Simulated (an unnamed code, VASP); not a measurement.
# AlAs in two plane-wave programs

Aim: how closely do two programs agree when they are given the same cell, functional and k mesh? The cell is taken from a series of runs on this material, whose earlier steps may have relaxed, scaled, displaced or heated it; both programs get it as it stands.

Program: the unnamed code. Level of theory: plane waves, with VASP 6.6.1 beside it; PBEsol. Results are calculated unless marked as measured.

**1. The structure**

It takes space group F-43m (No. 216, cubic). The conventional cell has a = 5.674 Å, b = 5.674 Å, c = 5.674 Å, α = 90.00°, β = 90.00°, γ = 90.00°. Nearest to Al lie 4 As at 2.46 Å. As has 4 Al at 2.46 Å nearest. Farther neighbours are not listed.

**2. VASP: dielectric response, PBEsol**

The response to a field tests empty states and converges slowly with the mesh.

Lines of VASP's logs that name or quote its potential files are left out.

INCAR

```
SYSTEM = AlAs
PREC = Accurate
ENCUT = 400
EDIFF = 1E-08
NELM = 120
ISMEAR = 0
SIGMA = 0.01
LREAL = .FALSE.
ALGO = Normal
GGA = PS
NBANDS = 10
LORBIT = 11
LWAVE = .FALSE.
LCHARG = .FALSE.
ISIF = 2
LEPSILON = .TRUE.
LASPH = .TRUE.
GGA_COMPAT = .FALSE.
EFERMI = MIDGAP
KPAR = 2
```

POSCAR

```
AlAs
1.0
    0.0000000000      2.8372273276      2.8372273276
    2.8372273276      0.0000000000      2.8372273276
    2.8372273276      2.8372273276      0.0000000000
Al As
1 1
Direct
    0.0000000000      0.0000000000      0.0000000000
    0.2500000000      0.2500000000      0.2500000000
```

KPOINTS

```
Automatic mesh
0
Gamma
7 7 7
0 0 0
```

The projector-augmented-wave data sets are Al and As (PBE family, release 64).

On the command line:

```sh
$ mpirun -np 2 vasp_std
```

Numbers of over 12 decimals in the logs are rounded to 6 here.

The log of the run:

```text
[banner, memory and clock lines left out]
running    2 mpi-ranks, on    1 nodes
 distrk:  each k-point on    1 cores,    2 groups
 distr:  one band on    1 cores,    1 groups

 POSCAR found type information on POSCAR AlAs
 POSCAR found :  2 types and       2 ions
|                                                                             |
|               ----> ADVICE to this user running VASP <----                  |
|                                                                             |
|     You enforced a specific xc type in the INCAR file but a different       |
|     [... a line on the potential file left out ...]
|     I HOPE YOU KNOW WHAT YOU ARE DOING!                                     |
|                                                                             |

 LDA part: xc-table for (Slater+PW92), standard interpolation
 POSCAR, INCAR and KPOINTS ok, starting setup
 FFT: planning ... GRIDC
 FFT: planning ... GRID_SOFT
 FFT: planning ... GRID
 WAVECAR not read
 entering main loop
       N       E                     dE             d eps       ncg     rms          rms(c)
DAV:   1     0.102314517159E+02    0.10231E+02   -0.24243E+03   400   0.469E+02
DAV:   2    -0.963010354024E+01   -0.19862E+02   -0.19250E+02   558   0.813E+01
DAV:   3    -0.103230507109E+02   -0.69295E+00   -0.69212E+00   484   0.161E+01
DAV:   4    -0.103281456060E+02   -0.50949E-02   -0.50944E-02   480   0.166E+00
DAV:   5    -0.103282333515E+02   -0.87745E-04   -0.87738E-04   470   0.199E-01    0.326E+00
DAV:   6    -0.101095024014E+02    0.21873E+00   -0.36688E-01   436   0.232E+00    0.186E+00
DAV:   7    -0.100627911909E+02    0.46711E-01   -0.17656E-01   454   0.173E+00    0.654E-01
DAV:   8    -0.100610383326E+02    0.17529E-02   -0.11070E-02   428   0.520E-01    0.910E-02
DAV:   9    -0.100610641696E+02   -0.25837E-04   -0.47230E-04   442   0.126E-01    0.468E-02
DAV:  10    -0.100611130050E+02   -0.48835E-04   -0.60097E-05   476   0.454E-02    0.628E-03
DAV:  11    -0.100611148379E+02   -0.18328E-05   -0.49539E-06   464   0.114E-02    0.498E-03
DAV:  12    -0.100611147608E+02    0.77110E-07   -0.15241E-06   438   0.557E-03    0.287E-03
DAV:  13    -0.100611147679E+02   -0.71578E-08   -0.12142E-07   460   0.172E-03    0.114E-03
DAV:  14    -0.100611147777E+02   -0.97352E-08   -0.29396E-08   434   0.779E-04
   1 F= -.10061115E+02 E0= -.10061115E+02  d E =0.000000E+00
 Linear response reoptimize wavefunctions to high precision
DAV:   1    -0.100611147747E+02    0.29792E-08   -0.47853E-10   290   0.153E-04
DAV:   2    -0.100611147748E+02   -0.73555E-10   -0.31894E-11   212   0.425E-05
 Linear response G [H, r] |phi>, progress :
  Direction:   1
       N       E                     dE             d eps       ncg     rms
RMM:   1    -0.470188203218E+02   -0.47019E+02    0.16806E+01  1011   0.448E+01
RMM:   2    -0.371424453945E+02    0.98764E+01   -0.34272E+00   651   0.114E+01
RMM:   3    -0.371679009698E+02   -0.25456E-01   -0.44151E-02   667   0.152E+00
RMM:   4    -0.371697472752E+02   -0.18463E-02    0.36195E-04   697   0.249E-01
RMM:   5    -0.371699231247E+02   -0.17585E-03    0.15373E-05   697   0.479E-02
RMM:   6    -0.371699312785E+02   -0.81538E-05   -0.92339E-06   712   0.106E-02
RMM:   7    -0.371699306704E+02    0.60812E-06    0.33342E-06   722   0.275E-03
RMM:   8    -0.371699309434E+02   -0.27296E-06    0.70661E-06   739   0.103E-03
RMM:   9    -0.371699304140E+02    0.52943E-06    0.12720E-06   650   0.624E-04
RMM:  10    -0.371699302794E+02    0.13451E-06    0.84821E-05   484   0.524E-04
RMM:  11    -0.371699303258E+02   -0.46386E-07    0.16668E-05   390   0.509E-04
RMM:  12    -0.371699304336E+02   -0.10773E-06    0.16454E-05   340   0.507E-04
RMM:  13    -0.371699304099E+02    0.23651E-07    0.26679E-05   254   0.503E-04
 Linear response G [H, r] |phi>, progress :
  Direction:   2
       N       E                     dE             d eps       ncg     rms
RMM:   1    -0.477246941036E+02   -0.47725E+02   -0.23803E+01  1001   0.435E+01
RMM:   2    -0.381804580237E+02    0.95442E+01   -0.27732E+00   649   0.107E+01
RMM:   3    -0.382167079993E+02   -0.36250E-01   -0.32824E-02   668   0.142E+00
RMM:   4    -0.382185944078E+02   -0.18864E-02    0.49858E-04   696   0.235E-01
RMM:   5    -0.382187679807E+02   -0.17357E-03    0.18775E-05   700   0.463E-02
RMM:   6    -0.382187759145E+02   -0.79338E-05   -0.10912E-05   715   0.101E-02
RMM:   7    -0.382187751321E+02    0.78244E-06   -0.15289E-05   728   0.252E-03
RMM:   8    -0.382187749316E+02    0.20052E-06   -0.90530E-05   739   0.872E-04
RMM:   9    -0.382187751214E+02   -0.18987E-06   -0.11845E-06   645   0.496E-04
RMM:  10    -0.382187751943E+02   -0.72816E-07   -0.41318E-07   490   0.408E-04
RMM:  11    -0.382187751920E+02    0.22124E-08    0.15639E-05   378   0.396E-04
RMM:  12    -0.382187752828E+02   -0.90783E-07    0.18368E-05   350   0.390E-04
RMM:  13    -0.382187753042E+02   -0.21420E-07    0.99489E-06   265   0.388E-04
 Linear response G [H, r] |phi>, progress :
  Direction:   3
       N       E                     dE             d eps       ncg     rms
RMM:   1    -0.248239229347E+02   -0.24824E+02    0.19535E+02   940   0.418E+01
RMM:   2    -0.231599815700E+02    0.16639E+01   -0.27457E+00   651   0.968E+00
RMM:   3    -0.231687302309E+02   -0.87487E-02   -0.59538E-02   657   0.135E+00
[...]
RMM:  13    -0.231690038089E+02   -0.28944E-08    0.27204E-06   258   0.490E-04
 Linear response to external field (no local field effect), progress :
  Direction:   1
       N       E                     dE             d eps       ncg     rms          rms(c)
RMM:   1    -0.154299771234E+01   -0.15430E+01   -0.69979E+00   902   0.359E+00
RMM:   2    -0.158266337974E+01   -0.39666E-01   -0.17084E-02   650   0.641E-01
RMM:   3    -0.158279657468E+01   -0.13319E-03   -0.20843E-04   664   0.745E-02
RMM:   4    -0.158279875171E+01   -0.21770E-05   -0.69280E-06   682   0.130E-02
RMM:   5    -0.158279875703E+01   -0.53205E-08   -0.29339E-07   683   0.276E-03
RMM:   6    -0.158279876083E+01   -0.38039E-08   -0.51336E-08   679   0.604E-04
 change of polarisation eV/A/(eV/A) component  1 :     3.166     1.775     0.381
 dielectric tensor                  component  1 :    13.540     7.030     1.510
 Linear response to external field (no local field effect), progress :
  Direction:   2
       N       E                     dE             d eps       ncg     rms          rms(c)
RMM:   1    -0.156737969326E+01   -0.15674E+01   -0.70592E+00   914   0.365E+00
RMM:   2    -0.160880880503E+01   -0.41429E-01   -0.18433E-02   652   0.662E-01
RMM:   3    -0.160895106533E+01   -0.14226E-03   -0.22390E-04   662   0.771E-02
RMM:   4    -0.160895343761E+01   -0.23723E-05   -0.74465E-06   681   0.132E-02
RMM:   5    -0.160895344545E+01   -0.78393E-08   -0.30065E-07   683   0.279E-03
RMM:   6    -0.160895344902E+01   -0.35681E-08   -0.25291E-08   679   0.607E-04
 change of polarisation eV/A/(eV/A) component  2 :     1.775     3.218    -0.416
 dielectric tensor                  component  2 :     7.031    13.748    -1.648
 Linear response to external field (no local field effect), progress :
  Direction:   3
       N       E                     dE             d eps       ncg     rms          rms(c)
RMM:   1    -0.645225561156E+00   -0.64523E+00   -0.27826E+00   890   0.252E+00
RMM:   2    -0.674153418720E+00   -0.28928E-01   -0.65172E-03   647   0.426E-01
RMM:   3    -0.674196697339E+00   -0.43279E-04   -0.85166E-05   649   0.525E-02
RMM:   4    -0.674197253514E+00   -0.55618E-06   -0.29246E-06   670   0.905E-03
RMM:   5    -0.674197236683E+00    0.16831E-07   -0.15702E-07   668   0.202E-03
RMM:   6    -0.674197235043E+00    0.16402E-08   -0.18050E-08   660   0.444E-04
 change of polarisation eV/A/(eV/A) component  3 :     0.381    -0.416     1.348
 dielectric tensor                  component  3 :     1.507    -1.647     6.342
 Linear response to external field, progress :
  Direction:   1
       N       E                     dE             d eps       ncg     rms          rms(c)
RMM:   1    -0.125143084369E+01   -0.12514E+01   -0.56089E+00  2888   0.325E+00
RMM:   2    -0.128854147471E+01   -0.37111E-01   -0.13964E-02  2071   0.577E-01    0.151E+00
RMM:   3    -0.124101586775E+01    0.47526E-01   -0.35196E-02  2083   0.836E-01    0.849E-01
RMM:   4    -0.128655378851E+01   -0.45538E-01   -0.37180E-02  2095   0.910E-01    0.159E-01
RMM:   5    -0.130445766545E+01   -0.17904E-01   -0.10888E-03  2111   0.204E-01    0.221E-02
RMM:   6    -0.130500270937E+01   -0.54504E-03   -0.28583E-05  2178   0.302E-02    0.132E-02
RMM:   7    -0.130568405297E+01   -0.68134E-03   -0.76608E-06  2121   0.173E-02    0.113E-03
RMM:   8    -0.130569896336E+01   -0.14910E-04   -0.32003E-07  2268   0.206E-03    0.409E-04
RMM:   9    -0.130569472005E+01    0.42433E-05   -0.32577E-07  2200   0.845E-04    0.916E-05
RMM:  10    -0.130569828603E+01   -0.35660E-05   -0.64887E-07  2124   0.156E-04    0.401E-05
RMM:  11    -0.130569706266E+01    0.12234E-05    0.29456E-08  1514   0.621E-05    0.215E-06
 change of polarisation eV/A/(eV/A) component  1 :     2.407     0.857     0.376
 dielectric tensor                  component  1 :    10.534     3.397     1.491
 Linear response to external field, progress :
  Direction:   2
       N       E                     dE             d eps       ncg     rms          rms(c)
RMM:   1    -0.125260766303E+01   -0.12526E+01   -0.56206E+00  2888   0.324E+00
RMM:   2    -0.128853605295E+01   -0.35928E-01   -0.14005E-02  2070   0.577E-01    0.151E+00
RMM:   3    -0.124101508230E+01    0.47521E-01   -0.35236E-02  2083   0.836E-01    0.849E-01
RMM:   4    -0.128655170140E+01   -0.45537E-01   -0.37204E-02  2096   0.910E-01    0.159E-01
RMM:   5    -0.130445775796E+01   -0.17906E-01   -0.10872E-03  2111   0.204E-01    0.221E-02
RMM:   6    -0.130500198259E+01   -0.54422E-03   -0.28192E-05  2179   0.302E-02    0.132E-02
RMM:   7    -0.130568354151E+01   -0.68156E-03   -0.75621E-06  2123   0.173E-02    0.113E-03
RMM:   8    -0.130569846234E+01   -0.14921E-04   -0.23227E-07  2273   0.206E-03    0.409E-04
RMM:   9    -0.130569419007E+01    0.42723E-05    0.88458E-08  2205   0.845E-04    0.916E-05
RMM:  10    -0.130569775696E+01   -0.35669E-05    0.25756E-07  2135   0.156E-04    0.402E-05
RMM:  11    -0.130569654893E+01    0.12080E-05   -0.83184E-08  1505   0.619E-05    0.246E-06
 change of polarisation eV/A/(eV/A) component  2 :     0.848     2.407     0.339
 dielectric tensor                  component  2 :     3.361    10.534     1.342
 Linear response to external field, progress :
  Direction:   3
       N       E                     dE             d eps       ncg     rms          rms(c)
RMM:   1    -0.125365389786E+01   -0.12537E+01   -0.56311E+00  2885   0.324E+00
RMM:   2    -0.128854402905E+01   -0.34890E-01   -0.13868E-02  2071   0.577E-01    0.151E+00
RMM:   3    -0.124101889997E+01    0.47525E-01   -0.35114E-02  2083   0.836E-01    0.850E-01
RMM:   4    -0.128655999437E+01   -0.45541E-01   -0.37134E-02  2095   0.910E-01    0.159E-01
RMM:   5    -0.130445421442E+01   -0.17894E-01   -0.10889E-03  2111   0.204E-01    0.221E-02
RMM:   6    -0.130500316202E+01   -0.54895E-03   -0.28813E-05  2178   0.302E-02    0.132E-02
RMM:   7    -0.130568347953E+01   -0.68032E-03   -0.76716E-06  2118   0.173E-02    0.112E-03
RMM:   8    -0.130569842402E+01   -0.14944E-04   -0.23579E-07  2273   0.205E-03    0.409E-04
RMM:   9    -0.130569421893E+01    0.42051E-05    0.19758E-07  2203   0.844E-04    0.922E-05
RMM:  10    -0.130569778837E+01   -0.35694E-05    0.45363E-07  2117   0.156E-04    0.400E-05
RMM:  11    -0.130569658562E+01    0.12027E-05   -0.97502E-08  1518   0.619E-05    0.255E-06
 change of polarisation eV/A/(eV/A) component  3 :     0.639     0.595     2.407
 dielectric tensor                  component  3 :     2.532     2.356    10.534
 Born effective charges drift removed
```

OUTCAR, selected parts (step 2):

```text
ion  position               nearest neighbor table
   1  0.000  0.000  0.000-   2 2.46   2 2.46   2 2.46   2 2.46
   2  0.250  0.250  0.250-   1 2.46   1 2.46   1 2.46   1 2.46

  LATTYP: Found a face centered cubic cell.
 ALAT       =     5.6744546552

 Subroutine GETGRP returns: Found 24 space group operations
 (whereof 24 operations were pure point group operations)

The static configuration has the point symmetry T_d .

 Found     20 irreducible k-points:

   k-points           NKPTS =     20   k-points in BZ     NKDIM =     20   number of bands    NBANDS=     10

   dimension x,y,z NGX =    28 NGY =   28 NGZ =   28
   dimension x,y,z NGXF=    56 NGYF=   56 NGZF=   56

   ENCUT  =  400.0 eV  29.40 Ry    5.42 a.u.   6.54  6.54  6.54*2*pi/ulx,y,z

   NELECT =       8.0000    total number of electrons

 k-points in reciprocal lattice and weights: Automatic mesh
   0.00000000  0.00000000  0.00000000       0.003
   0.14285714  0.00000000  0.00000000       0.023
   0.28571429  0.00000000  0.00000000       0.023
   0.42857143  0.00000000  0.00000000       0.023
   0.14285714  0.14285714  0.00000000       0.017
   0.28571429  0.14285714  0.00000000       0.070
   0.42857143  0.14285714  0.00000000       0.070
  -0.42857143  0.14285714  0.00000000       0.070
  -0.28571429  0.14285714  0.00000000       0.070
[...]
-0.42857143  0.42857143  0.14285714       0.070
  -0.28571429  0.42857143  0.14285714       0.070

 average (electrostatic) potential at core
       1 -76.0146       2 -49.4759

  Total        0.0755880      0.0755880      0.0755880      0.0000000      0.0000000      0.0000000
  in kB        2.6512509      2.6512509      2.6512509      0.0000000      0.0000000      0.0000000
  external PRESSURE =       2.6512509 kB  Pullay stress =       0.0000000 kB

  energy-cutoff  :      400.00
  volume of cell :       45.68
      direct lattice vectors                 reciprocal lattice vectors
     0.000000000  2.837227328  2.837227328    -0.176228389  0.176228389  0.176228389
     2.837227328  0.000000000  2.837227328     0.176228389 -0.176228389  0.176228389
     2.837227328  2.837227328  0.000000000     0.176228389  0.176228389 -0.176228389

 POSITION                                       TOTAL-FORCE (eV/Angst)
 -----------------------------------------------------------------------------------
      0.00000      0.00000      0.00000        -0.000000     -0.000000     -0.000000
      1.41861      1.41861      1.41861         0.000000      0.000000      0.000000
 -----------------------------------------------------------------------------------
    total drift:                                0.000000      0.000000      0.000000

 MACROSCOPIC STATIC DIELECTRIC TENSOR (including local field effects in DFT)
 ------------------------------------------------------
          10.534301     0.000000     0.000000
          -0.000000    10.534301     0.000000
          -0.000000     0.000000    10.534301
 ------------------------------------------------------

 PIEZOELECTRIC TENSOR (including local field effects)  for field in x, y, z        (C/m^2)
          XX          YY          ZZ          XY          YZ          ZX
  --------------------------------------------------------------------------------
  x     0.00000    -0.00000     0.00000     0.00000    -0.67845    -0.00000
  y    -0.00000    -0.00000     0.00000    -0.00000     0.00000    -0.67845
  z    -0.00000     0.00000     0.00000    -0.67845     0.00000    -0.00000

 BORN EFFECTIVE CHARGES (including local field effects) (in |e|, cummulative output)
 ---------------------------------------------------------------------------------
 ion    1
    1     2.19443     0.00000    -0.00000
    2    -0.00000     2.19443     0.00000
    3     0.00000     0.00000     2.19443
 ion    2
    1    -2.19443     0.00000     0.00000
    2     0.00000    -2.19443    -0.00000
    3     0.00000     0.00000    -2.19443
```

The dielectric response converges more slowly with the mesh than energies do, so tensor and charges may still move on a finer one.

**Correction: too coarse a k mesh for the dielectric tensor**

The dielectric tensor of VASP's dielectric run in step 2 comes from a 7×7×7 mesh. It converges far more slowly with the k mesh than the energy does, because the transitions with the least energy weigh most and often lie in a small part of the zone. VASP doesn't warn of that, so only denser meshes can show it.

The rerun has a denser mesh.

KPOINTS:

```
Automatic mesh
0
Gamma
14 14 14
0 0 0
```

Before and after:

| run | k mesh | ε∞ xx | Born charge xx of the first Al (e) | Born charge xx of the first As (e) |
| --- | --- | --- | --- | --- |
| first run | 7×7×7 | 10.534 | 2.194 | -2.194 |
| the same again | 7×7×7 | 10.534 | 2.194 | -2.194 |
| test | 11×11×11 | 9.615 | 2.140 | -2.140 |
| rerun | 14×14×14 | 9.534 | 2.136 | -2.136 |

The last step of the series changes these results by at most 0.082 in ε∞ and 0.004 e, which is about how well the rerun is converged in this setting. The first run was on 2 MPI ranks of AMD EPYC 9R45 (Zen 5), shared host. The new runs used another build of VASP 6.6.1, on 2 MPI ranks of AMD EPYC (Zen 3) in a virtual machine, shared host.

ε∞ xx goes from 10.534 to 9.534 (-9.5 %), the Born charge xx of the first Al goes from 2.194 to 2.136 e (-2.6 %) and the Born charge xx of the first As goes from -2.194 to -2.136 e (-2.6 %). The new values replace the first ones. The other numbers above are still those of the first settings.

[end of part 1 of 2]

[Lines on the potential files, build, host, timing and source positions are cut from VASP's logs without a mark.]

[Logs are printed without paths, hosts, clocks, repeated set-up lines and the standing remarks that a program may print on its own settings, such as how far it seeks lower states.]

[Hosts, paths, dates, database ids (printed as entryN), source tags and the programs' standing remarks are cut or masked in the printed files.]

[VASP runs that did not converge can be left out without a line of their own.]
